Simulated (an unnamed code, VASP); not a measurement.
# NaF (Villiaumite) in two plane-wave programs

One calculation is typed for both programs; each brings its own data sets and cutoff. How far apart do they land?

Program: the unnamed code. Level of theory: plane waves, with VASP 6.6.1 beside it; band structure at PBE. Results are calculated unless marked as measured.

**1. Set-up**

The structure is cubic, space group Fm-3m (No. 225). The conventional cell has a = 4.640 Å, b = 4.640 Å, c = 4.640 Å, α = 90.00°, β = 90.00°, γ = 90.00°. Nearest to Na lie 6 F at 2.32 Å. F has 6 Na at 2.32 Å nearest. Farther neighbours and most contacts between anions are not listed.

As a file:

```cif
data_structure
_symmetry_space_group_name_H-M 'P 1'
_symmetry_Int_Tables_number 1
_cell_length_a 3.2810
_cell_length_b 3.2810
_cell_length_c 3.2810
_cell_angle_alpha 60.000
_cell_angle_beta 60.000
_cell_angle_gamma 60.000
_cell_volume 24.97
loop_
_atom_site_label
_atom_site_type_symbol
_atom_site_fract_x
_atom_site_fract_y
_atom_site_fract_z
_atom_site_occupancy
Na1 Na 0.00000 0.00000 0.00000 1
F2 F 0.50000 0.50000 0.50000 1
```

**2. The unnamed code: band structure, PBE**

The unnamed code runs on its default PAW (the set named soft_2) files.

Levels along a path test the potential and the projectors away from the mesh points.

The input, input.yaml:

```yaml
crystal:
  lattice:
    - [0.0, 2.32, 2.32]
    - [2.32, 0.0, 2.32]
    - [2.32, 2.32, 0.0]
  atoms:
    - { symbol: Na, position: [0.0, 0.0, 0.0] }
    - { symbol: F, position: [0.5, 0.5, 0.5] }
hamiltonian:
  xc: pbe
  pseudopotentials: { kind: paw }
kpoints:
  mp_grid: { grid: [4, 4, 4] }
  band_path:
    path:
      - [0.0, 0.0, 0.0]
      - [0.18182, 0.0, 0.18182]
      - [0.36364, 0.0, 0.36364]
      - [0.5, 0.0, 0.5]
      - [0.5, 0.09091, 0.59091]
      - [0.5, 0.18182, 0.68182]
      - [0.5, 0.25, 0.75]
      - [0.45455, 0.29545, 0.75]
      - [0.40909, 0.34091, 0.75]
      - [0.375, 0.375, 0.75]
      - [0.20455, 0.20455, 0.40909]
      - [0.06818, 0.06818, 0.13636]
      - [0.04545, 0.04545, 0.04545]
      - [0.22727, 0.22727, 0.22727]
      - [0.40909, 0.40909, 0.40909]
      - [0.51136, 0.47727, 0.51136]
      - [0.55682, 0.38636, 0.55682]
      - [0.60227, 0.29545, 0.60227]
      - [0.61364, 0.25, 0.63636]
      - [0.56818, 0.25, 0.68182]
      - [0.51136, 0.25, 0.73864]
      - [0.5, 0.29545, 0.70455]
      - [0.5, 0.38636, 0.61364]
      - [0.5, 0.47727, 0.52273]
      - [0.47727, 0.47727, 0.54545]
      - [0.43182, 0.43182, 0.63636]
      - [0.38636, 0.38636, 0.72727]
      - [0.60227, 0.20455, 0.60227]
      - [0.55682, 0.11364, 0.55682]
      - [0.5, 0.0, 0.5]
    npoints: 1
scf:
  occupations: { method: gaussian, width: 0.01 }
  n_extra_bands: 7
output:
  forces: true
  stress: true
  eigenvalues: true
```

Command:

```bash
$ dft run input.yaml --threads 2 --pin off --max-ram 4608MiB --backend cpu --events-out ev --progress --plain --runs-dir out
```

Numbers of over 12 decimals in the logs are rounded to 6 here.

The log of the run:

```text
scf.n_extra_bands = 7 over 8 filled bands (N_el = 16.0): the run solves 15 bands
Engine: dft, aarch64-unknown-linux-gnu
Pseudopotentials: kind: paw
Pseudopotential: Na, paw, valence charge 9, recommended cutoff 420 eV (normal), Na.paw
Pseudopotential: F, paw, valence charge 7, recommended cutoff 420 eV (normal), F.paw
Functional definition: PBE
  parameter kappa = 0.804
  parameter beta = 0.066725
  exchange = pbe_x(kappa = kappa, mu = beta*pi^2/3)
  correlation = pbe_c(beta = beta)
Crystal: 2 atoms, lattice volume = 24.974 Å³
Basis set: ecut = 420 eV, 531 PW (Γ), exchange–correlation on 48×48×48 points (8 copies of the dense FFT grid, shifted against one another)
Bands: 15, of which v1, the nominal top of the filled ones, is band 8 counted from 1 (7 counted from 0)
Symmetry: 48 space group operations
Space group: Fm-3m (ITA 225), of the structure as read, at distance tolerance 2.9e-5 Å
k-points: 8 of 64
Non-local potential: Na, projectors of the file, l = 0: 3, l = 1: 2, l = 2: 1
Non-local potential: F, projectors of the file, l = 0: 2, l = 1: 2, l = 2: 1
PAW form: soft (Blöchl's): semilocal exchange-correlation on the pseudo side does not see the compensation charge
PAW one-centre angular grid: Na, 110 points (default); XC on 64 Gauss nodes
PAW one-centre angular grid: F, 110 points (default); XC on 64 Gauss nodes
Initial density: superposition of atomic densities (neutral atoms: chi_scale 0, normalization atom), corrected by the library's trained network
Initial wavefunctions: pseudopotential atomic-orbital guess
Functional: x = pbe(κ = 0.804, μ = 0.219515), c = pbe(β = 0.066725)
SCF iter   1: F=—  HF=-2297.424460 eV  |F-HF|=—  |Δ(HF+E_count)|=         —  Δρ=9.76e-4  dr2=1.76e-4  ethr=1.77e-3  ⟨swp⟩=5.9  Hψ=629  notcnv=0
preconditioner: auto → none  [insulator: Δε(μ)=6.290 eV  Ē_g=30.107 eV  σ=0.010 eV  W_gap=1.00  n_scr=8 (ndim 8)  ℏωp=27.8 eV  f_vac=0.108  D(μ)=0.00/eV (n_scr^D=0)  ε∞_Penn≈1.9]
SCF iter   2: F=—  HF=-2297.424362 eV  |F-HF|=—  |Δ(HF+E_count)|=   9.84e-5  Δρ=1.45e-3  dr2=2.98e-4  ethr=1.10e-6  ⟨swp⟩=2.4  Hψ=294  notcnv=0  defer=18
SCF iter   3: F=—  HF=-2297.424295 eV  |F-HF|=—  |Δ(HF+E_count)|=   6.71e-5  Δρ=4.99e-4  dr2=3.21e-5  ethr=1.10e-6  ⟨swp⟩=2.1  Hψ=145  notcnv=0  defer=18
SCF iter   4: F=—  HF=-2297.424269 eV  |F-HF|=—  |Δ(HF+E_count)|=   2.60e-5  Δρ=5.59e-5  dr2=3.23e-7  ethr=2.01e-7  ⟨swp⟩=2.4  Hψ=161  notcnv=0  defer=18
SCF iter   5: F=—  HF=-2297.424270 eV  |F-HF|=—  |Δ(HF+E_count)|=   1.31e-6  Δρ=6.45e-5  dr2=7.02e-7  ethr=2.02e-9  ⟨swp⟩=2.0  Hψ=159  notcnv=0  defer=18
SCF iter   6: F=-2297.424270 eV  HF=-2297.424270 eV  |F-HF|=7.00e-8  |Δ(HF+E_count)|=   1.76e-7  Δρ=2.14e-5  dr2=7.88e-8  ethr=6.25e-10  ⟨swp⟩=4.8  Hψ=466  notcnv=0
SCF 1 converged in 6 iterations: F = -2297.424270 eV  dr2 = 7.88e-8
  greatest PAW one-centre occupation: 0.999 electrons in one spin orbital (limit 2), on the Na atom at site 0 (counted from 0), in its partial waves of l = 0
NSCF: frozen V_eff on 30 k-points
SCF converged after 6 iterations
Free energy (F): -2297.424270 eV
Harris-Foulkes:  -2297.424270 eV  (|F-HF|=7.00e-8)
Internal energy: -2297.424270 eV  (E = F + TS)
E sigma→0 (E₀):  -2297.424270 eV
Fermi energy:    4.138630 eV
--- Per-component energies (eV) ---
  E_band       = -233.985241
  E_kinetic    = 329.253283
  E_local      = -1695.177833  (includes V_loc(G=0)·N_el)
  E_nonlocal   = 188.678181
  E_hartree    = 601.570698
  E_xc         = -120.205859
  E_vxc        = -154.191263  (∫ρ·V_xc dr)
  E_paw        = -463.633852  (= ΣΔE_a)
  E_vpaw       = -105.682425  (= ΣTr[D̂ρ^β])
  E_aug_tail   = 0.002013  (compensation charges beyond the density's cutoff)
  E_ewald      = -1137.910901
  E_smearing   = -0.000000  (= −TS)
  E_closure    = 0.000000  (closes the sum)
  Σ components = -2297.424270   (vs F -2297.424270, Δ=0.00e0)
--- Forces (eV/Å), atoms counted from 1 ---
  atom   1  Na    -0.00000000    -0.00000000     0.00000000
  atom   2  F      0.00000000    -0.00000000    -0.00000000
  max |Σ_I F_I| component: 2.91e-29 eV/Å
--- Stress (GPa, compression-positive) ---
        1.924810       0.000000      -0.000000
       -0.000000       1.924810       0.000000
       -0.000000      -0.000000       1.924810
  P = ⅓ Tr σ = 1.9248 GPa (19.248 kbar)
--- Band table (eV; the first three rows and the last of 8) ---
  k-point 0: bands = [... 4 lower, -17.9652, 0.9914, 0.9914, 0.9914, 7.2858, 19.9517, 19.9517, 19.9517, ... 3 higher]
  k-point 1: bands = [... 4 lower, -17.4601, 0.1051, 0.8654, 0.8654, 9.1432, 16.1292, 20.7040, 20.7040, ... 3 higher]
  k-point 2: bands = [... 4 lower, -17.1930, -0.5802, 0.7418, 0.7418, 11.7567, 13.4369, 21.0633, 21.0633, ... 3 higher]
  k-point 7: bands = [... 4 lower, -17.4930, 0.1258, 0.1258, 0.4262, 14.1922, 14.1922, 16.1701, 17.8237, ... 3 higher]
```

Run time: 0.86 s. Hardware: 2 threads of Arm Neoverse N1, shared host; peak memory 0.23 GiB.

Reading the cycles: dr2 is the Hartree energy of the density residual (eV), the measure of convergence; HF is the Harris–Foulkes estimate of the energy, which meets the free energy F at convergence.

**3. VASP: band structure, PBE**

The same cell, functional, mesh and smearing now go to VASP, with its own data sets and cutoff.

Lines of VASP's logs that name or quote its potential files are left out.

The input, INCAR:

```
SYSTEM = NaF
PREC = Accurate
ENCUT = 520
EDIFF = 1E-08
NELM = 100
ISMEAR = 0
SIGMA = 0.01
LREAL = .FALSE.
ALGO = Normal
GGA = PE
NBANDS = 14
LORBIT = 11
LWAVE = .TRUE.
LCHARG = .FALSE.
KPAR = 8
```

The input, POSCAR:

```
NaF
1.0
    0.0000000000      2.3200000000      2.3200000000
    2.3200000000      0.0000000000      2.3200000000
    2.3200000000      2.3200000000      0.0000000000
Na F
1 1
Direct
    0.0000000000      0.0000000000      0.0000000000
    0.5000000000      0.5000000000      0.5000000000
```

The input, KPOINTS:

```
Automatic mesh
0
Gamma
4 4 4
0 0 0
```

The input, KPOINTS_OPT:

```
Line mode
12
Line-mode
Reciprocal
  0.00000000   0.00000000   0.00000000 GAMMA
  0.50000000   0.00000000   0.50000000 X

  0.50000000   0.00000000   0.50000000 X
  0.50000000   0.25000000   0.75000000 W

  0.50000000   0.25000000   0.75000000 W
  0.37500000   0.37500000   0.75000000 K

  0.37500000   0.37500000   0.75000000 K
  0.00000000   0.00000000   0.00000000 GAMMA

  0.00000000   0.00000000   0.00000000 GAMMA
  0.50000000   0.50000000   0.50000000 L

  0.50000000   0.50000000   0.50000000 L
  0.62500000   0.25000000   0.62500000 U

  0.62500000   0.25000000   0.62500000 U
  0.50000000   0.25000000   0.75000000 W

  0.50000000   0.25000000   0.75000000 W
  0.50000000   0.50000000   0.50000000 L

  0.50000000   0.50000000   0.50000000 L
  0.37500000   0.37500000   0.75000000 K

  0.62500000   0.25000000   0.62500000 U
  0.50000000   0.00000000   0.50000000 X
```

PAW data sets: Na_sv_GW and F_GW (PBE family, release 64).

Command:

```bash
$ mpirun -np 8 vasp_std
```

The log of the run:

```text
[banner, memory and clock lines left out]
running    8 mpi-ranks, on    1 nodes
 distrk:  each k-point on    1 cores,    8 groups
 distr:  one band on    1 cores,    1 groups

 POSCAR found type information on POSCAR NaF
 POSCAR found :  2 types and       2 ions
|                                                                             |
|           W    W    AA    RRRRR   N    N  II  N    N   GGGG   !!!           |
|           W    W   A  A   R    R  NN   N  II  NN   N  G    G  !!!           |
|           W    W  A    A  R    R  N N  N  II  N N  N  G       !!!           |
|           W WW W  AAAAAA  RRRRR   N  N N  II  N  N N  G  GGG   !            |
|           WW  WW  A    A  R   R   N   NN  II  N   NN  G    G                |
|           W    W  A    A  R    R  N    N  II  N    N   GGGG   !!!           |
|                                                                             |
|     For optimal performance we recommend to set                             |
|       NCORE = 2 up to number-of-cores-per-socket                            |
|     NCORE specifies how many cores store one orbital (NPAR=cpu/NCORE).      |
|     This setting can greatly improve the performance of VASP for DFT.       |
|     The default, NCORE=1 might be grossly inefficient on modern             |
|     multi-core architectures or massively parallel machines. Do your [...]  |
|     Unfortunately you need to use the default for GW and RPA                |
|     calculations (for HF NCORE is supported but not extensively tested      |
|     yet).                                                                   |
|                                                                             |

 LDA part: xc-table for (Slater+PW92), standard interpolation
 POSCAR, INCAR and KPOINTS ok, starting setup
 FFT: planning ... GRIDC
 FFT: planning ... GRID_SOFT
 FFT: planning ... GRID
 WAVECAR not read
 entering main loop
       N       E                     dE             d eps       ncg     rms          rms(c)
DAV:   1     0.141169552895E+03    0.14117E+03   -0.91897E+03   230   0.135E+03
DAV:   2    -0.640452632848E+01   -0.14757E+03   -0.13642E+03   254   0.416E+02
DAV:   3    -0.115079739783E+02   -0.51034E+01   -0.50798E+01   278   0.763E+01
[... 9 lines left out ...]
DAV:  13    -0.106500646013E+02    0.12456E-06   -0.16339E-07   236   0.430E-03    0.321E-04
DAV:  14    -0.106500645606E+02    0.40658E-07   -0.13458E-08   246   0.197E-03    0.196E-04
DAV:  15    -0.106500645784E+02   -0.17773E-07   -0.93412E-10   124   0.342E-04    0.975E-05
DAV:  16    -0.106500645753E+02    0.31387E-08   -0.35045E-10   112   0.368E-04
   1 F= -.10650065E+02 E0= -.10650065E+02  d E =0.000000E+00
 Start KPOINTS_OPT (optional k-point list driver)
k-point batch [1-8\120]
       N       E                     dE             ncg
DAV:   1    -0.102410222421E+04   -0.28540E+04      236
DAV:   2    -0.217155065025E+04   -0.11474E+04      236
DAV:   3    -0.221636565156E+04   -0.44815E+02      296
DAV:   4    -0.221699817709E+04   -0.63253E+00      242
DAV:   5    -0.221701102310E+04   -0.12846E-01      324
DAV:   6    -0.221701129988E+04   -0.27677E-03      244
DAV:   7    -0.221701130906E+04   -0.91855E-05      330
DAV:   8    -0.221701130948E+04   -0.41562E-06      218
DAV:   9    -0.221701130950E+04   -0.19847E-07      272
DAV:  10    -0.221701130950E+04   -0.11432E-08      172
[...]
k-point batch [113-120\120]
       N       E                     dE             ncg
DAV:   1    -0.993452003392E+03   -0.66887E+04      230
DAV:   2    -0.219185584959E+04   -0.11984E+04      272
DAV:   3    -0.223811927972E+04   -0.46263E+02      266
DAV:   4    -0.223874906703E+04   -0.62979E+00      248
DAV:   5    -0.223876319980E+04   -0.14133E-01      296
DAV:   6    -0.223876350445E+04   -0.30465E-03      268
DAV:   7    -0.223876351666E+04   -0.12216E-04      296
DAV:   8    -0.223876351705E+04   -0.39168E-06      216
DAV:   9    -0.223876351708E+04   -0.21247E-07      232
DAV:  10    -0.223876351708E+04   -0.14684E-08      124
 writing wavefunctions
```

Parts of OUTCAR (step 3):

```text
ion  position               nearest neighbor table
   1  0.000  0.000  0.000-   2 2.32   2 2.32   2 2.32   2 2.32   2 2.32   2 2.32
   2  0.500  0.500  0.500-   1 2.32   1 2.32   1 2.32   1 2.32   1 2.32   1 2.32

  LATTYP: Found a face centered cubic cell.
 ALAT       =     4.6400000000

 Subroutine GETGRP returns: Found 48 space group operations
 (whereof 48 operations were pure point group operations)

The static configuration has the point symmetry O_h .

 Found      8 irreducible k-points:

   k-points           NKPTS =      8   k-points in BZ     NKDIM =      8   number of bands    NBANDS=     14

   dimension x,y,z NGX =    24 NGY =   24 NGZ =   24
   dimension x,y,z NGXF=    48 NGYF=   48 NGZF=   48

   ENCUT  =  520.0 eV  38.22 Ry    6.18 a.u.   6.10  6.10  6.10*2*pi/ulx,y,z

   NELECT =      16.0000    total number of electrons

 k-points in reciprocal lattice and weights: Automatic mesh
   0.00000000  0.00000000  0.00000000       0.016
   0.25000000  0.00000000  0.00000000       0.125
   0.50000000  0.00000000  0.00000000       0.062
   0.25000000  0.25000000  0.00000000       0.094
   0.50000000  0.25000000  0.00000000       0.375
  -0.25000000  0.25000000  0.00000000       0.188
   0.50000000  0.50000000  0.00000000       0.047
  -0.25000000  0.50000000  0.25000000       0.094

 average (electrostatic) potential at core
       1 -54.9554       2-112.8152

 E-fermi :  -1.6212

 k-point     1 :       0.0000    0.0000    0.0000
  band No.  band energies     occupation
    ...
      4     -20.8010      2.00000
      5     -20.8010      2.00000
      6      -1.8383      2.00000
      7      -1.8383      2.00000
      8      -1.8383      2.00000
      9       4.4614      0.00000
     10      17.1118      0.00000
     11      17.1118      0.00000
     12      17.1118      0.00000
     13      19.9960      0.00000
    ...

 k-point     2 :       0.2500    0.0000    0.0000
  band No.  band energies     occupation
    ...
      4     -20.8074      2.00000
      5     -20.2911      2.00000
      6      -2.7273      2.00000
      7      -1.9674      2.00000
      8      -1.9674      2.00000
      9       6.3172      0.00000
     10      13.3031      0.00000
     11      17.8721      0.00000
     12      17.8721      0.00000
     13      20.8978      0.00000
    ...

 k-point     3 :       0.5000    0.0000    0.0000
  band No.  band energies     occupation
    ...
      4     -20.8130      2.00000
      5     -20.0222      2.00000
      6      -3.4128      2.00000
      7      -2.0895      2.00000
      8      -2.0895      2.00000
      9       8.9267      0.00000
     10      10.6168      0.00000
     11      18.2451      0.00000
     12      18.2451      0.00000
     13      21.0331      0.00000
    ...

  Total       -0.1420616     -0.1420616     -0.1420616     -0.0000000      0.0000000      0.0000000
  in kB       -9.1136715     -9.1136715     -9.1136715     -0.0000000      0.0000000      0.0000000
  external PRESSURE =      -9.1136715 kB  Pullay stress =       0.0000000 kB

  energy-cutoff  :      520.00
  volume of cell :       24.97
      direct lattice vectors                 reciprocal lattice vectors
     0.000000000  2.320000000  2.320000000    -0.215517241  0.215517241  0.215517241
     2.320000000  0.000000000  2.320000000     0.215517241 -0.215517241  0.215517241
     2.320000000  2.320000000  0.000000000     0.215517241  0.215517241 -0.215517241

 POSITION                                       TOTAL-FORCE (eV/Angst)
 -----------------------------------------------------------------------------------
      0.00000      0.00000      0.00000        -0.000000     -0.000000     -0.000000
      2.32000      2.32000      2.32000         0.000000      0.000000      0.000000
 -----------------------------------------------------------------------------------
    total drift:                                0.000000     -0.000000      0.000000

  FREE ENERGIE OF THE ION-ELECTRON SYSTEM (eV)
  ---------------------------------------------------
  free  energy   TOTEN  =       -10.6500645753 eV

  energy  without entropy=      -10.6500645753  energy(sigma->0) =      -10.65006458

 total charge
# of ion       s       p       d       tot
------------------------------------------
    1        2.002   6.006   0.030   8.037
    2        1.680   4.170   0.000   5.850
--------------------------------------------------
tot          3.682  10.176   0.030  13.887

[... 3 further parts left out ...]
```

The run ends at a pressure of -0.91 GPa.

**4. Comparison**

Known differences besides the potentials themselves: the cutoff is 420 eV in the unnamed code and 520 eV in VASP; VASP leaves aspherical gradient terms in its spheres out (LASPH is not set), the unnamed code keeps them. Total energies have different zeros and are not compared.

The two programs side by side:

| quantity | unnamed code | VASP | difference |
| --- | --- | --- | --- |
| gap over the path points (eV) | 6.294 | 6.300 | -0.005 |

Levels at points of the path, from each program's valence-band top (eV; 3 filled, then empty):

| k (reciprocal lattice) | unnamed code | VASP |
| --- | --- | --- |
| 0.000 0.000 0.000 | 0.00 0.00 0.00 6.29 18.96 | 0.00 0.00 0.00 6.30 18.95 |
| 0.182 0.000 0.182 | -0.60 -0.13 -0.13 7.70 16.03 | -0.61 -0.13 -0.13 7.71 16.03 |
| 0.364 0.000 0.364 | -1.18 -0.34 -0.34 10.68 13.81 | -1.19 -0.34 -0.34 10.69 13.81 |
| 0.500 0.000 0.500 | -1.26 -0.40 -0.40 13.12 13.31 | -1.27 -0.41 -0.41 13.13 13.31 |
| 0.500 0.091 0.591 | -1.21 -0.48 -0.45 13.13 13.29 | -1.21 -0.48 -0.45 13.14 13.29 |
| 0.500 0.182 0.682 | -1.04 -0.68 -0.54 13.17 13.24 | -1.04 -0.69 -0.54 13.17 13.24 |
| 0.500 0.250 0.750 | -0.87 -0.87 -0.56 13.20 13.20 | -0.87 -0.87 -0.57 13.21 13.21 |
| 0.455 0.295 0.750 | -0.97 -0.81 -0.50 13.06 13.19 | -0.97 -0.81 -0.50 13.07 13.20 |
| 0.409 0.341 0.750 | -1.03 -0.82 -0.40 12.87 13.20 | -1.04 -0.82 -0.40 12.87 13.21 |
| 0.375 0.375 0.750 | -1.05 -0.82 -0.36 12.82 13.21 | -1.05 -0.83 -0.37 12.82 13.21 |

Among the levels compared at these points, filled levels agree within 5 meV and empty ones within 10 meV. Not compared: the pressure (VASP's GW data sets at this cutoff don't carry it).

**5. Further runs**

Further runs change the set-up of one program: the unnamed code's method, potentials or start, or VASP's data sets, cutoff or form of LDA. The table gives the unnamed code less VASP for each quantity, since a change that brings one quantity closer may part another.

| run | gap over the path points (eV) |
| --- | --- |
| as above | -0.0053 |
| unnamed code's all-electron LAPW method | -0.011 |
| unnamed code's larger PAW set (cutoff 1300 eV) | -0.0097 |
| norm-conserving potentials (cutoff 1320 eV) | -0.016 |

Wall times of the further runs, in the table's order: the unnamed code 3.3 s, the unnamed code 2 s and the unnamed code 1.9 s, on 2 threads of Arm Neoverse N1, shared host.

**6. Results**

* difference in gap over the path points (band structure, PBE): -0.0053 eV

**Reading.** The difference in gap over the path points is -0.0053 eV (band structure, PBE), within the 0.08 eV picked in this series as the mark of a large difference. Band structure, PBE, the unnamed code's all-electron LAPW method: the difference in gap over the path points goes from -0.0053 to -0.011 eV. Band structure, PBE, the unnamed code's larger PAW set (cutoff 1300 eV): the difference in gap over the path points goes from -0.0053 to -0.0097 eV. Band structure, PBE, norm-conserving potentials (cutoff 1320 eV): the difference in gap over the path points goes from -0.0053 to -0.016 eV. Such differences can come from data sets, numerical settings and the points named under the comparisons, not from the functional's error against experiment.

**Rerun: too low a cutoff for the pressure**

VASP's single point in step 3 has ENCUT = 520 eV. The stress converges more slowly with the cutoff than energy differences do. VASP takes it at a fixed set of plane waves, and what an incomplete set leaves out, the Pulay stress, makes the pressure too low and a relaxed cell too small. VASP doesn't warn of that.

Below, "first run" is VASP's single point in step 3. The reruns raise the cutoff. Changes from the first run's INCAR to the rerun's:

```diff
-ENCUT = 520
+ENCUT = 1300
```

The runs side by side:

| run | ENCUT (eV) | pressure (GPa) | gap (eV) |
| --- | --- | --- | --- |
| first run | 520 | -0.91 | 6.300 |
| the same again | 520 | -0.91 | 6.300 |
| test | 680 | 1.64 | 6.296 |
| test | 830 | 1.84 | 6.298 |
| test | 1040 | 2.10 | 6.298 |
| rerun | 1300 | 2.09 | 6.298 |

The last two rows agree within 0.001 eV and 0.01 GPa, so the tabulated values have converged to about that. From 1300 eV on, VASP warns "PSMAXN for non-local potential too small": the cutoff passes the end of the projectors' tables, which is a reason not to raise it further than needed. The first run was on 8 MPI ranks of AMD EPYC 7R43 (Zen 3), shared host. The later ones used another build of VASP 6.6.1, on AMD EPYC (Zen 3 and Zen 4) in virtual machines on shared hosts, so their times compare only roughly.

The pressure goes from -0.91 to 2.09 GPa. This run's gap moves by 1.5 meV. The new pressure replaces the first one wherever that is printed or used.

[Lines on the potential files, build, host, timing and source positions are cut from VASP's logs without a mark.]

[Logs are printed without paths, hosts, clocks, repeated set-up lines and the standing remarks that a program may print on its own settings, such as how far it seeks lower states.]

[Hosts, paths, dates, database ids (printed as entryN), source tags and the programs' standing remarks are cut or masked in the printed files.]
